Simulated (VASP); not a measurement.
Runs of VASP 6.6.1 on Si3C. The structure is that of space group P6/mmm (No. 191), or close to it. The cells are those of the table. 

```tsv
task	spin	cell	k mesh	cutoff (eV)	gap on the mesh (eV)	pressure (GPa)	relaxed volume (Å³/atom)	largest force (eV/Å)
relaxation of cell and atoms	off	relaxed from a = 2.618, b = 2.618, c = 9.836 Å, angles 90.0, 90.0, 120.0°, 4 atoms	6 × 6 × 2	600	-	0.0	(b)	0.02
single point	collinear, ferromagnetic start	a = 2.581, b = 2.581, c = 8.864 Å, angles 90.0, 90.0, 120.0°, 4 atoms	6 × 6 × 2	520	none	0.1	-	0.02
relaxation of cell and atoms	off	relaxed from a = 2.581, b = 2.581, c = 8.864 Å, angles 90.0, 90.0, 120.0°, 4 atoms	24 × 24 × 6	600	-	0.0	12.83	0.01
single point	off	a = 2.581, b = 2.581, c = 8.864 Å, angles 90.0, 90.0, 120.0°, 4 atoms	6 × 6 × 2	520	none	0.1	-	0.02
single point	off	a = 2.618, b = 2.618, c = 9.836 Å, angles 90.0, 90.0, 120.0°, 4 atoms	6 × 6 × 2	520	none	-9.6	-	1.97
single point	off	a = 2.581, b = 2.581, c = 8.901 Å, angles 90.0, 90.0, 120.0°, 4 atoms	24 × 24 × 6	520	none	(a)	-	-
```

Alike in all rows: level PBE; potentials or basis VASP PAW PBE potentials, release 64 (Si, C); smearing gaussian 0.1 eV.

Question: Fill in the values left out.

Answer: (a) -0.1; (b) 12.78.

Caveats: some runs use coarse meshes; the bands computed are all filled at some k points, so no gap is given (some runs); forces of over 1 eV/Å act on the atoms, so gaps and moduli don't describe the material at rest (some runs).

A gap of «none» marks levels without a gap at the run's occupations.

Wall time of the runs with 4 atoms in the input: PBE single point (4 runs), 8.4 s to 1.7 min each; PBE cell relaxation (2 runs), 1.7 to 4.8 min each. They ran on one MPI rank of Intel Xeon 6975P-C (Granite Rapids). Launch command: `mpirun -np 1 vasp_std > vasp.out`. This isn't a like-for-like benchmark. The hosts were shared with other jobs, which can slow a run.

A closer look at the VASP input:

There is a warning in the output of one of the VASP runs behind these results (Si3C, PBE, 6×6×2 mesh):

```
Your highest band is occupied at some k-points! Unless you are
performing a calculation for an insulator or semiconductor, without
unoccupied bands, you have included TOO FEW BANDS!! Please increase
the parameter NBANDS in file INCAR to ensure that the highest band
is unoccupied at all k-points. It is always recommended to include
a few unoccupied bands to accelerate the convergence of
molecular-dynamics runs (even for insulators or semiconductors),
since the presence of unoccupied bands improves wavefunction
prediction and helps to suppress 'band-crossings'.
```

With 12 bands the highest one wasn't always empty. A run without an empty band can't tell whether further states should be occupied, and if they should, its results are off.

The run was repeated with this line in the INCAR, and nothing else changed:

```
NBANDS = 18
```

The warning no longer appears.

|  | first run | second run |
| --- | --- | --- |
| relaxed volume per atom (Å³) | 12.78 | 12.77 |

Here the values hardly move, which could only be known by checking.

Both runs used VASP 6.6.1, the later one in a build with local bug fixes. The second took 168 s on one core of an Intel Xeon Platinum 8375C, on a shared host.
